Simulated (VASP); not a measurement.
# CsPbBr3: formation energy of a point defect, part 8 of 10

How easily does a point defect form in CsPbBr3? The host is relaxed first, then a supercell is run with and without the defect. The start is a cell from a database of measured crystal structures.

VASP 6.6.1, plane waves and PAW; the level of theory is named at each step.

So far. Step 6 (Reference B): The run ended after 8 ionic steps, 0.099 eV below its first step, once forces and stress met EDIFFG = -0.02. Step 6 (Reference B): Energy at zero smearing: -89.55452 eV.

## Step 10: Going on with the relaxation, charge -1

Level of this step: LDA, spin-polarised, with small moments to start from; plane waves and PAW (Pb, Cs_sv, Br, B) (VASP).

This cell carries charge -1, set by NELECT and balanced by a uniform background.

INCAR reads:

```
SYSTEM = Cs8BPb8Br24
PREC = Normal
ENCUT = 320
EDIFF = 1E-05
NELM = 120
ISMEAR = 0
SIGMA = 0.05
LREAL = Auto
ALGO = Fast
GGA = CA
NELECT = 276
NBANDS = 168
ISPIN = 2
MAGMOM = 0 0 0 0 0 0 0 0 0 0 0.6 0 0 0 0 0 0 0 0 0 0 0 0 0 0 0 0 0 0 0 0 0 0.6 0.6 0 0 0 0 0 0 0.6
LORBIT = 11
LWAVE = True
LCHARG = .FALSE.
NCORE = 4
LASPH = .TRUE.
IBRION = 2
NSW = 50
ISIF = 2
EDIFFG = -0.03
POTIM = 0.25
MAXMIX = 40
ISYM = 0
```

POSCAR reads:

```
Cs8BPb8Br24
1.0
   11.5461367596      0.0000000000      0.0000000000
    0.0000000000     11.5461367596      0.0000000000
    0.0000000000      0.0000000000     11.5461367596
Pb Cs Br B
8 8 24 1
Direct
    0.3393798979      0.2445142097      0.3020440304
    0.2458247798      0.2625246556      0.7657403476
    0.2524382398      0.7569037313      0.2830076705
    0.2393243142      0.7363308148      0.7613282555
    0.6411548241      0.2466671740      0.3060023010
    0.7717284854      0.2565483290      0.7541295074
    0.7294696495      0.7384794027      0.2662389195
    0.7417002664      0.7529170129      0.7581370866
    0.0284567701      0.9686847577      0.0046155176
    0.9860910751      0.9905399582      0.4644189387
    0.0093271045      0.5206159882      0.0359596226
    0.0216333437      0.4874592131      0.4898190133
    0.4968358522      0.9626259250      0.9912848278
    0.4888814200      0.0201179814      0.5439698447
    0.4937205509      0.5006965854      0.9752552973
    0.5261814854      0.5320357259      0.4793546999
    0.2454380723      0.3434923322      0.9918251048
    0.1867526537      0.2228429503      0.5133477253
    0.2370889892      0.7380111933      0.0097070874
    0.2482945663      0.8423270501      0.5159206866
    0.7876095617      0.1807751465      0.0194232688
    0.8184163800      0.2605712533      0.5140612870
    0.7908188058      0.7539399361      0.0178382541
    0.7909302188      0.6960091852      0.5158269173
    0.2620377044      0.9904172855      0.2031935143
    0.2636945978      0.9824026326      0.7936549004
    0.2808941867      0.4916672331      0.2827994466
    0.3255598310      0.4888092053      0.6900869630
    0.6643959808      0.9887261785      0.2830066619
    0.7646661191      0.9907967860      0.6811693880
    0.7212342202      0.4925905556      0.2080675804
    0.6943784103      0.4968769944      0.7460489844
    0.9450454479      0.2144813925      0.2460458106
    0.0083010245      0.3766541028      0.7675885493
    0.9976366740      0.7589982593      0.2510955089
    0.9979776357      0.7760594220      0.7316891197
    0.5018935496      0.2324564703      0.1093174506
    0.5144202727      0.2129375553      0.7741240399
    0.4956648992      0.7223755684      0.1838347197
    0.4980197507      0.7658646795      0.6957556436
    0.9487769386      0.2543113869      0.0756510069
```

KPOINTS reads:

```
Automatic mesh
0
Gamma
1 1 1
0 0 0
```

The projector-augmented-wave data sets are Pb, Cs_sv, Br and B (LDA family, release 64).

On the command line:

```
$ mpirun -np 4 vasp_gam
```

The program printed:

```text
[... set-up lines as in an earlier step ...]
 entering main loop
       N       E                     dE             d eps       ncg     rms          rms(c)
DAV:   1     0.229780583879E+04    0.22978E+04   -0.91749E+04   680   0.971E+02
DAV:   2     0.167642953271E+03   -0.21302E+04   -0.20689E+04   984   0.223E+02
DAV:   3    -0.137423049608E+03   -0.30507E+03   -0.30254E+03   784   0.945E+01
DAV:   4    -0.146546871345E+03   -0.91238E+01   -0.90780E+01   760   0.193E+01
DAV:   5    -0.146758562248E+03   -0.21169E+00   -0.21146E+00   800   0.277E+00BRMIX: very serious problems
 the old and the new charge density differ
 old charge density:   275.00000 new  276.00000
    0.288E+01
RMM:   6    -0.141614599140E+03    0.51440E+01   -0.80575E+00   672   0.364E+00    0.175E+01
RMM:   7    -0.141151433927E+03    0.46317E+00   -0.85520E+00   674   0.352E+00    0.649E+00
RMM:   8    -0.141092012584E+03    0.59421E-01   -0.72824E-01   672   0.146E+00    0.401E+00
RMM:   9    -0.141035273605E+03    0.56739E-01   -0.33751E-01   672   0.907E-01    0.167E+00
[...]
RMM:  13    -0.141035990618E+03    0.35482E-05   -0.51668E-04   684   0.338E-02    0.455E-02
RMM:  14    -0.141036013993E+03   -0.23375E-04   -0.15330E-04   633   0.175E-02    0.351E-02
RMM:  15    -0.141036019955E+03   -0.59626E-05   -0.43685E-05   515   0.101E-02
   1 F= -.14103602E+03 E0= -.14103602E+03  d E =-.141036E+03  mag=     0.0002
[... from here on, the cycles between the ionic steps are left out ...]
   2 F= -.14105628E+03 E0= -.14105628E+03  d E =-.202622E-01  mag=    -0.0001
   5 F= -.14111621E+03 E0= -.14111621E+03  d E =-.801908E-01  mag=     0.0001
   9 F= -.14121398E+03 E0= -.14121398E+03  d E =-.977659E-01  mag=    -0.0000
  13 F= -.14141955E+03 E0= -.14141955E+03  d E =-.205577E+00  mag=    -0.0001
  17 F= -.14165406E+03 E0= -.14165406E+03  d E =-.101386E+00  mag=     0.0000
  21 F= -.14185616E+03 E0= -.14185616E+03  d E =-.105545E+00  mag=     0.0000
  25 F= -.14199395E+03 E0= -.14199395E+03  d E =-.133413E+00  mag=     0.0000
  29 F= -.14232764E+03 E0= -.14232764E+03  d E =-.146555E+00  mag=    -0.0000
  33 F= -.14250466E+03 E0= -.14250466E+03  d E =-.145910E+00  mag=    -0.0000
  37 F= -.14265601E+03 E0= -.14265601E+03  d E =-.726568E-01  mag=    -0.0000
  41 F= -.14275399E+03 E0= -.14275399E+03  d E =-.324783E-01  mag=     0.0000
  45 F= -.14285845E+03 E0= -.14285845E+03  d E =-.520799E-01  mag=    -0.0000
  49 F= -.14292273E+03 E0= -.14292273E+03  d E =-.384616E-01  mag=     0.0000
  50 F= -.14291717E+03 E0= -.14291717E+03  d E =-.329052E-01  mag=    -0.0000
[...]
opt :   9.7100  next Energy=  -142.925704 (dE=-0.414E-01)
 writing wavefunctions
```

Elapsed: 19 min, on 4 MPI ranks of AMD EPYC 7R43, shared host; peak memory 0.85 GiB.

OUTCAR, selected parts (step 10):

```text
 ion  position               nearest neighbor table
   1  0.339  0.245  0.302-  37 2.91  27 2.94  18 3.02  25 3.27   5 3.48
   2  0.246  0.263  0.766-  17 2.77  28 2.90  18 3.03  34 3.04  38 3.16  26 3.26
   3  0.252  0.757  0.283-  25 2.85  20 2.86  35 2.97  39 3.06  27 3.08  19 3.17
   4  0.239  0.736  0.761-  36 2.84  19 2.87  26 2.88  20 3.09  40 3.10  28 3.14
   5  0.641  0.247  0.306-  37 2.79  29 3.00  22 3.16  31 3.19   1 3.48
   6  0.772  0.257  0.754-  22 2.82  32 2.92  38 3.02  34 3.07  30 3.18  21 3.19
   7  0.729  0.738  0.266-  39 2.87  31 2.92  23 2.96  29 2.99  24 3.01  35 3.11
   8  0.742  0.753  0.758-  30 2.90  40 2.91  24 2.93  36 2.99  32 3.01  23 3.05
   9  0.028  0.969  0.005-
  10  0.986  0.991  0.464-
  11  0.009  0.521  0.036-
  12  0.022  0.487  0.490-
  13  0.497  0.963  0.991-
  14  0.489  0.020  0.544-
  15  0.494  0.501  0.975-
[...]
40  0.498  0.766  0.696-   8 2.91   4 3.10
  41  0.949  0.254  0.076-  33 2.02  21 2.15

 spin component 1
 k-point     1 :       0.0000    0.0000    0.0000
  band No.  band energies     occupation
    ...
    135      -0.1029      1.00000
    136      -0.0070      1.00000
    137       0.6725      1.00000
    138       2.2197      1.00000
    139       2.7726      0.00000
    140       2.8644      0.00000
    141       2.9504      0.00000
    142       2.9619      0.00000
    143       3.0146      0.00000
    144       3.0689      0.00000
    ...

 spin component 2
 k-point     1 :       0.0000    0.0000    0.0000
  band No.  band energies     occupation
    ...
    134      -0.1935      1.00000
    135      -0.1029      1.00000
    136      -0.0070      1.00000
    137       0.6725      1.00000
    138       2.2197      1.00000
    139       2.7726      0.00000
    140       2.8644      0.00000
    141       2.9504      0.00000
    142       2.9619      0.00000
    143       3.0146      0.00000
    ...

  Total       -3.3451270      2.7281867     -0.9062435     -0.8108517      0.8568163      1.6248349
  in kB       -3.4818744      2.8397139     -0.9432903     -0.8439989      0.8918426      1.6912575
  external PRESSURE =      -0.5284836 kB  Pullay stress =       0.0000000 kB

 POSITION                                       TOTAL-FORCE (eV/Angst)
 -----------------------------------------------------------------------------------
      3.99218      2.96242      3.25043         0.124787     -0.027684     -0.163940
      2.50832      3.14049      8.60272         0.061829      0.003585      0.093139
      3.18926      8.77898      3.14139         0.035599      0.076281     -0.041481
      2.78952      8.77607      8.58282         0.009481     -0.036342      0.057120
      7.49252      2.77061      3.16883        -0.125134     -0.069168     -0.235537
      8.77383      2.95715      8.84472        -0.000992      0.063851     -0.052792
      8.55603      8.64952      2.95706        -0.013857     -0.064453     -0.094759
      8.94621      8.75420      8.71264        -0.016100     -0.035469      0.086164
      0.76172     11.32383      0.31399         0.059475      0.007994      0.026290
     10.83125     11.42708      5.47908         0.023683      0.006234     -0.026278
     11.12397      5.75567      0.26229         0.010005      0.036805     -0.010107
      0.31804      5.32827      5.06089        -0.006838      0.002642      0.002149
      6.27146     10.94670     11.34251         0.012605     -0.017299     -0.032518
      5.31379      0.30871      6.31280         0.016054      0.019896     -0.019164
[...]
-----------------------------------------------------------------------------------
    total drift:                               -0.022226      0.016501     -0.001635

  FREE ENERGIE OF THE ION-ELECTRON SYSTEM (eV)
  ---------------------------------------------------
  free  energy   TOTEN  =      -142.9171692283 eV

  energy  without entropy=     -142.9171692283  energy(sigma->0) =     -142.91716923

 magnetization (x)
# of ion       s       p       d       tot
------------------------------------------
    1        0.000  -0.000  -0.000  -0.000
    2        0.000   0.000  -0.000   0.000
    3        0.000   0.000  -0.000   0.000
    4       -0.000   0.000  -0.000   0.000
    5        0.000   0.000   0.000   0.000
    6        0.000   0.000  -0.000   0.000
    7       -0.000  -0.000   0.000  -0.000
    8       -0.000  -0.000  -0.000  -0.000
    9        0.000   0.000  -0.000   0.000
   10        0.000   0.000   0.000   0.000
   11        0.000   0.000  -0.000   0.000
   12       -0.000  -0.000   0.000  -0.000
   13       -0.000  -0.000   0.000  -0.000
[...]
--------------------------------------------------
tot         -0.000   0.000  -0.000  -0.000

[... 5 parts as in an earlier step ...]

[... 5 further parts left out ...]
[key lines of the parts left out:]
E-fermi :   2.4546
```

The relaxation used up its NSW steps before the forces met EDIFFG.

## Going back to the unfinished relaxation

The relaxation in step 10 stopped after 50 ionic steps without meeting its force threshold of 0.03 eV/Å, because NSW = 50 allowed no more. The sign is a missing line: its log doesn't end with «reached required accuracy». So its last structure isn't yet a minimum, and its CONTCAR becomes the POSCAR of a further run.

The new tries, beside the failed run:

| run | outcome | wall time |
| --- | --- | --- |
| first run | not converged after 50 ionic steps | 19 min |
| a restart from CONTCAR | converged after 88 ionic steps | 19 min |

The first run was on 4 MPI ranks of AMD EPYC 7R43 (Zen 3), shared host. The rerun used another build of VASP 6.6.1, on 8 MPI ranks of AMD EPYC (Zen 4) in a virtual machine, shared host. The input that worked differs from the first in these lines:

```diff
-NSW = 50
+NSW = 200
```

Started by `mpirun -np 8 vasp_gam`, it ends with:

```text
RMM:   9    -0.143572021290E+03    0.48474E-04   -0.26409E-04   658   0.261E-02    0.997E-02
RMM:  10    -0.143572023372E+03   -0.20825E-05   -0.13312E-04   642   0.194E-02    0.840E-02
RMM:  11    -0.143572025785E+03   -0.24131E-05   -0.25049E-05   448   0.955E-03
  88 F= -.14357203E+03 E0= -.14357203E+03  d E =-.133129E-02  mag=     0.0000
 trial-energy change:   -0.001331  1 .order   -0.001623   -0.002277   -0.000969
 step:   9.2396(harm=  9.2396)  dis= 0.01831  next Energy=  -143.572677 (dE=-0.198E-02)
 reached required accuracy - stopping structural energy minimisation
 writing wavefunctions
```

Among its results: energy -143.5720 eV; gap 0.486 eV; pressure -0.07 GPa. The further steps changed the free energy by -654.9 meV for the cell. Wherever the unfinished run's energy is used above, it is off by that much.

[end of part 8 of 10]

[Lines on the potential files, build, host, timing and source positions are cut from VASP's logs without a mark.]

[Logs are printed without paths, hosts, clocks, repeated set-up lines and the standing remarks that a program may print on its own settings, such as how far it seeks lower states.]

[Hosts, paths, dates, database ids (printed as entryN), source tags and the programs' standing remarks are cut or masked in the printed files.]

[In band tables of VASP the shares of atoms and orbitals are scaled to a sum of 1 inside the atoms' spheres.]

[Runs that stopped without an error message from VASP are left out.]
